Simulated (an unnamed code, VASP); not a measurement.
# MoSe2 in two plane-wave programs

Wanted: the spread between two codes on one cell, functional and k mesh. The cell is taken from a series of runs on this material, whose earlier steps may have relaxed, scaled, displaced or heated it; both programs get it as it stands.

Calculated with the unnamed code; plane waves, with VASP 6.6.1 beside it; PBEsol.

## 1. The starting structure

The cell holds 3 atoms: 1 Mo and 2 Se. Cell: a = 3.346 Å, b = 3.346 Å, c = 29.927 Å, α = 90.0°, β = 90.0°, γ = 120.0°. Vacuum lies along c.

## 2. VASP: zone-centre phonons, PBEsol

Second derivatives magnify differences that forces hide, and they need a tight electronic threshold.

Lines of VASP's logs that name or quote its potential files are left out.

The input, INCAR:

```
SYSTEM = MoSe2
PREC = Accurate
ENCUT = 500
EDIFF = 1E-08
NELM = 120
ISMEAR = 1
SIGMA = 0.2
LREAL = .FALSE.
ALGO = Normal
GGA = PS
NBANDS = 19
LASPH = .TRUE.
LORBIT = 11
LWAVE = .FALSE.
LCHARG = .FALSE.
ISIF = 2
LDIPOL = .TRUE.
IDIPOL = 3
DIPOL = 0.5 0.5 0.334
LVHAR = .TRUE.
IBRION = 8
GGA_COMPAT = .FALSE.
NELMDL = -8
KPAR = 2
```

The input, POSCAR:

```
MoSe2
1.0
    3.3455619576      0.0000000000      0.0000000000
   -1.6727809788      2.8973416452      0.0000000000
    0.0000000000      0.0000000000     29.9272000000
Mo Se
1 2
Direct
    0.0000000000      0.0000000000      0.3341441899
    0.3333333333      0.6666666667      0.3897008199
    0.6666666667      0.3333333333      0.2785875599
```

The input, KPOINTS:

```
Automatic mesh
0
Gamma
15 15 1
0 0 0
```

The projector-augmented-wave data sets are Mo_sv and Se (PBE family, release 64).

On the command line:

```bash
mpirun -np 2 vasp_std
```

Numbers of over 12 decimals in the logs are rounded to 6 here.

Output:

```text
[banner, memory and clock lines left out]
running    2 mpi-ranks, on    1 nodes
 distrk:  each k-point on    1 cores,    2 groups
 distr:  one band on    1 cores,    1 groups

 POSCAR found type information on POSCAR MoSe
 POSCAR found :  2 types and       3 ions
|                                                                             |
|               ----> ADVICE to this user running VASP <----                  |
|                                                                             |
|     You enforced a specific xc type in the INCAR file but a different       |
|     [... a line on the potential file left out ...]
|     I HOPE YOU KNOW WHAT YOU ARE DOING!                                     |
|                                                                             |

 LDA part: xc-table for (Slater+PW92), standard interpolation
 POSCAR, INCAR and KPOINTS ok, starting setup
 FFT: planning ... GRIDC
 FFT: planning ... GRID_SOFT
 FFT: planning ... GRID
 WAVECAR not read
 entering main loop
       N       E                     dE             d eps       ncg     rms          rms(c)
DAV:   1     0.142300898854E+03    0.14230E+03   -0.12351E+04  1458   0.982E+02
DAV:   2    -0.945955491849E+01   -0.15176E+03   -0.14875E+03  1467   0.202E+02
DAV:   3    -0.218347694729E+02   -0.12375E+02   -0.12213E+02  1402   0.527E+01
DAV:   4    -0.219920781927E+02   -0.15731E+00   -0.15644E+00  1372   0.629E+00
DAV:   5    -0.219940925517E+02   -0.20144E-02   -0.20139E-02  1327   0.727E-01
DAV:   6    -0.219941403075E+02   -0.47756E-04   -0.47754E-04  1355   0.108E-01
DAV:   7    -0.219941416135E+02   -0.13060E-05   -0.13058E-05  1357   0.168E-02
DAV:   8    -0.219941416610E+02   -0.47508E-07   -0.47593E-07  1363   0.299E-03    0.174E+01
DAV:   9    -0.214275345542E+02    0.56661E+00   -0.12786E+01  1038   0.190E+01    0.578E+00
DAV:  10    -0.212414528066E+02    0.18608E+00   -0.11096E+01  1079   0.161E+01    0.575E+00
DAV:  11    -0.208039789126E+02    0.43747E+00   -0.21609E+00  1071   0.755E+00    0.105E+00
DAV:  12    -0.208025928864E+02    0.13860E-02   -0.67985E-02  1200   0.156E+00    0.593E-01
DAV:  13    -0.208001191155E+02    0.24738E-02   -0.14768E-02  1153   0.724E-01    0.101E-01
DAV:  14    -0.207997354896E+02    0.38363E-03   -0.65018E-04  1261   0.151E-01    0.460E-02
[...]
DAV:  23    -0.208002590785E+02   -0.74344E-05   -0.22666E-07  1141   0.132E-03    0.327E-04
DAV:  24    -0.208002621398E+02   -0.30613E-05   -0.64922E-08  1208   0.710E-04    0.151E-04
DAV:  25    -0.208002637154E+02   -0.15756E-05   -0.23228E-08  1071   0.467E-04    0.153E-04
DAV:  26    -0.208002639766E+02   -0.26124E-06   -0.57400E-10   918   0.129E-04    0.914E-05
DAV:  27    -0.208002641268E+02   -0.15014E-06    0.11092E-11   838   0.136E-04    0.119E-05
DAV:  28    -0.208002641563E+02   -0.29469E-07    0.88111E-10   809   0.392E-05    0.102E-05
DAV:  29    -0.208002641672E+02   -0.10981E-07    0.91600E-10   694   0.234E-05    0.632E-06
DAV:  30    -0.208002641687E+02   -0.14652E-08    0.99452E-10   660   0.934E-06
   1 F= -.20800264E+02 E0= -.20800275E+02  d E =0.321777E-04
 Linear response reoptimize wavefunctions to high precision
DAV:   1    -0.208002641700E+02   -0.13433E-08    0.99877E-10   718   0.785E-06
DAV:   2    -0.208002641701E+02   -0.20009E-10    0.10122E-09   657   0.253E-06
DAV:   3    -0.208002641700E+02    0.20009E-10    0.10078E-09   633   0.112E-06
 Linear response DOF=           4
 Linear response progress:
  Degree of freedom:   1/  4
       N       E                     dE             d eps       ncg     rms          rms(c)
RMM:   1    -0.778940888144E+00   -0.77894E+00    0.37951E+00  2620   0.207E+01
RMM:   2    -0.576825405548E+00    0.20212E+00   -0.29309E-01  3675   0.369E+00    0.119E-01
RMM:   3    -0.576925745478E+00   -0.10034E-03   -0.55117E-03  4778   0.484E-01    0.622E-02
RMM:   4    -0.576144497464E+00    0.78125E-03   -0.47016E-04  5323   0.141E-01    0.227E-02
RMM:   5    -0.575981351984E+00    0.16315E-03   -0.70394E-05  5475   0.438E-02    0.554E-03
RMM:   6    -0.576013453100E+00   -0.32101E-04   -0.75219E-06  5215   0.148E-02    0.334E-03
RMM:   7    -0.576029841595E+00   -0.16388E-04   -0.78583E-06  5065   0.692E-03    0.118E-03
RMM:   8    -0.576051160109E+00   -0.21319E-04   -0.24943E-06  4949   0.367E-03    0.439E-04
RMM:   9    -0.576047984180E+00    0.31759E-05   -0.14973E-06  5224   0.161E-03    0.685E-05
RMM:  10    -0.576048303596E+00   -0.31942E-06   -0.17064E-07  5860   0.740E-04    0.499E-05
RMM:  11    -0.576049656772E+00   -0.13532E-05   -0.25190E-08  5121   0.436E-04    0.980E-06
RMM:  12    -0.576049804780E+00   -0.14801E-06   -0.12275E-08  5820   0.226E-04    0.915E-06
RMM:  13    -0.576050003310E+00   -0.19853E-06   -0.19456E-07  5557   0.131E-04    0.650E-06
RMM:  14    -0.576050287053E+00   -0.28374E-06    0.31739E-08  5198   0.879E-05    0.242E-06
RMM:  15    -0.576050254569E+00    0.32483E-07   -0.90013E-08  5290   0.471E-05    0.146E-06
RMM:  16    -0.576050319405E+00   -0.64836E-07   -0.38282E-08  5417   0.309E-05    0.587E-07
RMM:  17    -0.576050315202E+00    0.42035E-08   -0.31796E-08  4900   0.182E-05    0.385E-07
 first order change of Fermi-energy   0.10907E-02
 force on displaced ion       1 direction 1 :  -6.323   0.000   0.000
 Linear response progress:
  Degree of freedom:   2/  4
       N       E                     dE             d eps       ncg     rms          rms(c)
RMM:   1    -0.903926742843E+00   -0.90393E+00    0.44937E+00  1294   0.205E+01
RMM:   2    -0.732984824040E+00    0.17094E+00   -0.29060E-01  1683   0.349E+00    0.476E-01
RMM:   3    -0.710210508255E+00    0.22774E-01   -0.10336E-01  1923   0.112E+00    0.334E-01
RMM:   4    -0.701341942260E+00    0.88686E-02   -0.70869E-03  1744   0.368E-01    0.100E-01
RMM:   5    -0.701018335380E+00    0.32361E-03   -0.16301E-03  1893   0.150E-01    0.412E-02
RMM:   6    -0.701278888903E+00   -0.26055E-03   -0.15863E-04  2034   0.502E-02    0.248E-02
RMM:   7    -0.701516237054E+00   -0.23735E-03   -0.52072E-05  1908   0.328E-02    0.105E-02
RMM:   8    -0.701575651036E+00   -0.59414E-04   -0.87672E-06  2049   0.140E-02    0.545E-03
RMM:   9    -0.701758347809E+00   -0.18270E-03   -0.12339E-05  1825   0.122E-02    0.225E-03
RMM:  10    -0.701843236701E+00   -0.84889E-04   -0.47340E-06  1990   0.629E-03    0.150E-03
RMM:  11    -0.701901732645E+00   -0.58496E-04   -0.85523E-06  1913   0.634E-03    0.922E-04
RMM:  12    -0.701908590160E+00   -0.68575E-05   -0.16493E-06  2165   0.178E-03    0.521E-04
RMM:  13    -0.701912762626E+00   -0.41725E-05   -0.22581E-06  1935   0.276E-03    0.276E-04
RMM:  14    -0.701909321591E+00    0.34410E-05   -0.66864E-07  2100   0.688E-04    0.204E-04
[...]
RMM:  18    -0.701888569408E+00    0.17823E-05    0.10574E-08  1984   0.106E-04    0.727E-06
RMM:  19    -0.701888250782E+00    0.31863E-06    0.27826E-08  1991   0.545E-05    0.565E-06
RMM:  20    -0.701888229864E+00    0.20917E-07    0.14129E-08  2011   0.344E-05    0.301E-06
RMM:  21    -0.701888683592E+00   -0.45373E-06    0.15452E-09  1964   0.197E-05    0.200E-06
RMM:  22    -0.701888892994E+00   -0.20940E-06   -0.41306E-10  1990   0.105E-05    0.138E-06
RMM:  23    -0.701889158025E+00   -0.26503E-06    0.49372E-09  1798   0.916E-06    0.737E-07
RMM:  24    -0.701889209338E+00   -0.51313E-07    0.29947E-09  1719   0.537E-06    0.284E-07
RMM:  25    -0.701889225567E+00   -0.16230E-07   -0.93920E-10  1501   0.350E-06    0.766E-08
 first order change of Fermi-energy   0.32745E+00
 force on displaced ion       1 direction 3 :  -0.000  -0.000 -48.519
 Linear response progress:
  Degree of freedom:   3/  4
       N       E                     dE             d eps       ncg     rms          rms(c)
RMM:   1    -0.769944408480E-01   -0.76994E-01   -0.17037E-02 10511   0.131E+00
RMM:   2    -0.705456854448E-01    0.64488E-02   -0.72177E-03  7172   0.394E-01    0.847E-02
RMM:   3    -0.707195377124E-01   -0.17385E-03   -0.48162E-04  7314   0.780E-02    0.501E-02
RMM:   4    -0.708997557403E-01   -0.18022E-03   -0.81479E-05  7357   0.449E-02    0.645E-03
RMM:   5    -0.708687892202E-01    0.30967E-04   -0.33449E-06  7470   0.109E-02    0.230E-03
RMM:   6    -0.708636768674E-01    0.51124E-05   -0.30381E-07  8205   0.345E-03    0.102E-03
RMM:   7    -0.708647776094E-01   -0.11007E-05   -0.54263E-08  7346   0.105E-03    0.625E-04
RMM:   8    -0.708651208421E-01   -0.34323E-06   -0.77604E-08  7108   0.623E-04    0.917E-05
RMM:   9    -0.708649904991E-01    0.13034E-06    0.18907E-08  8481   0.163E-04    0.409E-05
RMM:  10    -0.708650754604E-01   -0.84961E-07    0.29447E-09  7714   0.510E-05    0.143E-05
RMM:  11    -0.708651196188E-01   -0.44158E-07   -0.39385E-11  7856   0.218E-05    0.396E-06
RMM:  12    -0.708651142042E-01    0.54147E-08    0.29676E-09  8197   0.787E-06    0.239E-06
 first order change of Fermi-energy   0.20098E-03
 force on displaced ion       2 direction 1 :  -4.996   0.000  -0.004
 Linear response progress:
  Degree of freedom:   4/  4
       N       E                     dE             d eps       ncg     rms          rms(c)
RMM:   1    -0.167263064557E+00   -0.16726E+00   -0.13110E-01  2652   0.189E+00
RMM:   2    -0.124686541146E+00    0.42577E-01   -0.17772E-02  1743   0.677E-01    0.302E-01
RMM:   3    -0.120367742344E+00    0.43188E-02   -0.20394E-02  1749   0.439E-01    0.243E-01
RMM:   4    -0.118423654030E+00    0.19441E-02   -0.13750E-03  1571   0.158E-01    0.114E-01
RMM:   5    -0.118498273951E+00   -0.74620E-04   -0.42588E-04  1634   0.954E-02    0.651E-02
RMM:   6    -0.118574640854E+00   -0.76367E-04   -0.86614E-05  1620   0.524E-02    0.139E-02
RMM:   7    -0.118689982699E+00   -0.11534E-03   -0.15715E-05  1830   0.169E-02    0.643E-03
RMM:   8    -0.118772878401E+00   -0.82896E-04   -0.38758E-06  1674   0.796E-03    0.201E-03
RMM:   9    -0.118811430985E+00   -0.38553E-04   -0.12139E-06  1654   0.362E-03    0.135E-03
RMM:  10    -0.118873374729E+00   -0.61944E-04   -0.16805E-06  1684   0.405E-03    0.100E-03
RMM:  11    -0.118885106925E+00   -0.11732E-04   -0.42367E-07  1701   0.185E-03    0.349E-04
RMM:  12    -0.118893121264E+00   -0.80143E-05   -0.46799E-07  1780   0.132E-03    0.233E-04
RMM:  13    -0.118894075265E+00   -0.95400E-06    0.87567E-08  1893   0.910E-04    0.135E-04
RMM:  14    -0.118894113819E+00   -0.38554E-07   -0.87141E-07  1801   0.562E-04    0.581E-05
[...]
RMM:  18    -0.118889232683E+00    0.43838E-06    0.23732E-08  1772   0.390E-05    0.454E-06
RMM:  19    -0.118889060809E+00    0.17187E-06    0.46255E-08  1780   0.301E-05    0.151E-06
RMM:  20    -0.118889089585E+00   -0.28777E-07    0.16885E-08  1609   0.878E-06    0.117E-06
RMM:  21    -0.118889140121E+00   -0.50536E-07    0.23756E-09  1505   0.592E-06    0.834E-07
RMM:  22    -0.118889253960E+00   -0.11384E-06    0.72223E-09  1551   0.582E-06    0.602E-07
RMM:  23    -0.118889314791E+00   -0.60831E-07    0.32053E-09  1491   0.395E-06    0.372E-07
RMM:  24    -0.118889344674E+00   -0.29882E-07    0.28859E-09  1267   0.294E-06    0.186E-07
RMM:  25    -0.118889342956E+00    0.17175E-08   -0.23833E-09   913   0.215E-06    0.922E-08
 first order change of Fermi-energy  -0.24980E+00
 force on displaced ion       2 direction 3 :   0.000   0.000  -5.188
 Linear response finished
```

From OUTCAR (step 2):

```text
ion  position               nearest neighbor table
   1  0.000  0.000  0.334-   2 2.55   3 2.55   2 2.55   3 2.55   2 2.55   3 2.55
   2  0.333  0.667  0.390-   1 2.55   1 2.55   1 2.55
   3  0.667  0.333  0.279-   1 2.55   1 2.55   1 2.55

  LATTYP: Found a hexagonal cell.
 ALAT       =     3.3455619576
 C/A-ratio  =     8.9453432276

 Subroutine GETGRP returns: Found 12 space group operations
 (whereof  6 operations were pure point group operations)

The static configuration has the point symmetry C_3v.
 The point group associated with its full space group is D_3d.

 Found     27 irreducible k-points:

   k-points           NKPTS =     27   k-points in BZ     NKDIM =     27   number of bands    NBANDS=     19

   dimension x,y,z NGX =    24 NGY =   24 NGZ =  224
   dimension x,y,z NGXF=    48 NGYF=   48 NGZF=  448

   ENCUT  =  500.0 eV  36.75 Ry    6.06 a.u.   6.10  6.10 54.56*2*pi/ulx,y,z

   NELECT =      26.0000    total number of electrons

 k-points in reciprocal lattice and weights: Automatic mesh
   0.00000000  0.00000000  0.00000000       0.004
   0.06666667  0.00000000  0.00000000       0.027
   0.13333333  0.00000000  0.00000000       0.027
   0.20000000  0.00000000  0.00000000       0.027
   0.26666667  0.00000000  0.00000000       0.027
   0.33333333  0.00000000  0.00000000       0.027
   0.40000000  0.00000000  0.00000000       0.027
   0.46666667  0.00000000  0.00000000       0.027
   0.06666667  0.06666667  0.00000000       0.027
[...]
0.33333333  0.26666667  0.00000000       0.053
   0.33333333  0.33333333  0.00000000       0.009

 dipolmoment           0.000000      0.000000      0.000000 electrons x Angstroem

 average (electrostatic) potential at core
       1 -84.4391       2 -60.9670       3 -60.9670

  Total       -1.9784910     -1.9784910      0.1247482      0.0000000      0.0000000      0.0000000
  in kB      -10.9272224    -10.9272224      0.6889852      0.0000000      0.0000000      0.0000000
  external PRESSURE =      -7.0551532 kB  Pullay stress =       0.0000000 kB

  energy-cutoff  :      500.00
  volume of cell :      290.09
      direct lattice vectors                 reciprocal lattice vectors
     3.345561958  0.000000000  0.000000000     0.298903447  0.172571985  0.000000000
    -1.672780979  2.897341645  0.000000000     0.000000000  0.345143971  0.000000000
     0.000000000  0.000000000 29.927200000     0.000000000  0.000000000  0.033414419

 POSITION                                       TOTAL-FORCE (eV/Angst)
 -----------------------------------------------------------------------------------
      0.00000      0.00000     10.00000         0.000000      0.000000      0.000000
     -0.00000      1.93156     11.66265        -0.000000     -0.000000      0.040048
      1.67278      0.96578      8.33735         0.000000      0.000000     -0.040048
 -----------------------------------------------------------------------------------
    total drift:                               -0.000000      0.000000     -0.000002

 Eigenvectors and eigenvalues of the dynamical matrix
 ----------------------------------------------------

   1 f  =   11.662539 THz    73.277895 2PiTHz  389.020435 cm-1    48.232365 meV
             X         Y         Z           dx          dy          dz
      0.000000  0.000000 10.000000     0.000000    0.000000    0.959740
     -0.000000  1.931561 11.662654     0.000000    0.000000   -0.198619
      1.672781  0.965781  8.337346    -0.000000   -0.000000   -0.198619

   2 f  =    6.408222 THz    40.264048 2PiTHz  213.755285 cm-1    26.502266 meV
             X         Y         Z           dx          dy          dz
      0.000000  0.000000 10.000000     0.000000    0.000000   -0.000000
     -0.000000  1.931561 11.662654     0.000000    0.000000   -0.707107
      1.672781  0.965781  8.337346    -0.000000   -0.000000    0.707107

   3 f  =    5.094339 THz    32.008675 2PiTHz  169.928851 cm-1    21.068483 meV
             X         Y         Z           dx          dy          dz
      0.000000  0.000000 10.000000    -0.787791    0.000014    0.000000
     -0.000000  1.931561 11.662654     0.435537   -0.000008   -0.000000
      1.672781  0.965781  8.337346     0.435537   -0.000008    0.000000

   4 f  =    5.094339 THz    32.008675 2PiTHz  169.928851 cm-1    21.068483 meV
             X         Y         Z           dx          dy          dz
      0.000000  0.000000 10.000000     0.000014    0.787791   -0.000000
     -0.000000  1.931561 11.662654    -0.000008   -0.435537    0.000000
      1.672781  0.965781  8.337346    -0.000008   -0.435537   -0.000000

   5 f  =    4.591440 THz    28.848871 2PiTHz  153.153969 cm-1    18.988664 meV
             X         Y         Z           dx          dy          dz
      0.000000  0.000000 10.000000     0.000000    0.000000    0.000000
     -0.000000  1.931561 11.662654    -0.707107    0.000022   -0.000000
      1.672781  0.965781  8.337346     0.707107   -0.000022    0.000000

   6 f  =    4.591440 THz    28.848871 2PiTHz  153.153969 cm-1    18.988664 meV
             X         Y         Z           dx          dy          dz
      0.000000  0.000000 10.000000     0.000000    0.000000   -0.000000
     -0.000000  1.931561 11.662654    -0.000022   -0.707107   -0.000000
      1.672781  0.965781  8.337346     0.000022    0.707107    0.000000

   7 f/i=    0.007672 THz     0.048204 2PiTHz    0.255909 cm-1     0.031729 meV
             X         Y         Z           dx          dy          dz
      0.000000  0.000000 10.000000     0.114678    0.605173    0.000000
     -0.000000  1.931561 11.662654     0.103714    0.547312   -0.000000
      1.672781  0.965781  8.337346     0.103714    0.547312    0.000000

   8 f/i=    0.007672 THz     0.048204 2PiTHz    0.255909 cm-1     0.031729 meV
             X         Y         Z           dx          dy          dz
      0.000000  0.000000 10.000000     0.605173   -0.114678    0.000000
     -0.000000  1.931561 11.662654     0.547312   -0.103714   -0.000000
      1.672781  0.965781  8.337346     0.547312   -0.103714    0.000000

   9 f/i=    4.622435 THz    29.043618 2PiTHz  154.187845 cm-1    19.116848 meV
             X         Y         Z           dx          dy          dz
      0.000000  0.000000 10.000000    -0.000000   -0.000000    0.280890
     -0.000000  1.931561 11.662654    -0.000000   -0.000000    0.678639
      1.672781  0.965781  8.337346    -0.000000   -0.000000    0.678639

 ELASTIC MODULI CONTR FROM IONIC RELAXATION (kBar)
 Direction    XX          YY          ZZ          XY          YZ          ZX
 --------------------------------------------------------------------------------
 XX        -164.3063   -107.6868   -242.7465      0.0000     77.6987     -0.0000
 YY        -107.6868   -164.3063   -242.7465      0.0000    -77.6987     -0.0000
 ZZ        -242.7465   -242.7465   -433.2894      0.0000     -0.0000     -0.0000
 XY           0.0000      0.0000      0.0000    -28.3097     -0.0000     71.7207
 YZ          77.6987    -77.6987     -0.0000     -0.0000   -213.2510      0.0000
 ZX          -0.0000     -0.0000     -0.0000     71.7207      0.0000   -181.6991
 --------------------------------------------------------------------------------

 vacuum level on the upper side and lower side of the slab         2.383         2.383
```

This run has no spin polarisation, so a moment on Mo, if there is one, isn't seen. Energies printed during the response cycles are not total energies of the cell. The PAW data sets were made with PBE, which is usual practice but a small mismatch for other functionals.

## Rerun: the dipole correction in a response run

The input of VASP's phonon run in step 2 combines linear response (IBRION = 8) with the dipole correction (LDIPOL). VASP doesn't warn of that, but in this version the combination can spoil the modes that move atoms along the normal. The modes show it: a free slab can be moved in any direction at no cost, so three of them must be zero, yet only two lie within 10 cm⁻¹ of zero.

The rerun leaves the dipole correction out. Changes to INCAR:

```diff
-LDIPOL = .TRUE.
-IDIPOL = 3
-DIPOL = 0.5 0.5 0.334
-LVHAR = .TRUE.
-KPAR = 2
+KPAR = 4
```

KPAR shares the k points among the ranks. The runs side by side:

| run | LDIPOL |
| --- | --- |
| first run | on |
| rerun | off |
| finite displacements | on |

The modes in cm⁻¹, with imaginary ones negative and each column sorted, so that a row need not be the same vibration throughout:

| no. | first run | rerun | finite displacements |
| --- | --- | --- | --- |
| 1 | -154.2 | -0.3 | -0.1 |
| 2 | -0.3 | -0.3 | -0.1 |
| 3 | -0.3 | 0.0 | -0.1 |
| 4 | 153.2 | 153.2 | 153.0 |
| 5 | 153.2 | 153.2 | 153.0 |
| 6 | 169.9 | 169.9 | 170.1 |
| 7 | 169.9 | 169.9 | 170.1 |
| 8 | 213.8 | 213.6 | 213.4 |
| 9 | 389.0 | 296.4 | 296.4 |

Finite displacements (IBRION = 6) are an independent check, and do work with the dipole correction. Row by row, the rerun and that check differ by at most 0.3 cm⁻¹. The first run was on 2 MPI ranks of Intel Xeon 6975P-C (Granite Rapids), shared host. The new runs used another build of VASP 6.6.1, on 4 MPI ranks of AMD EPYC (Zen 3) in a virtual machine, shared host.

Row by row, the first run and the rerun differ most at no. 1 (-154.2 against -0.3 cm⁻¹) and no. 9 (389.0 against 296.4 cm⁻¹). These values supersede the first ones. Other numbers and conclusions above still rest on the first settings, and may be off too.

(Continued in part 2 of 2.)

[Lines on the potential files, build, host, timing and source positions are cut from VASP's logs without a mark.]

[Logs are printed without paths, hosts, clocks, repeated set-up lines and the standing remarks that a program may print on its own settings, such as how far it seeks lower states.]

[Hosts, paths, dates, database ids (printed as entryN), source tags and the programs' standing remarks are cut or masked in the printed files.]

[VASP runs that did not converge can be left out without a line of their own.]
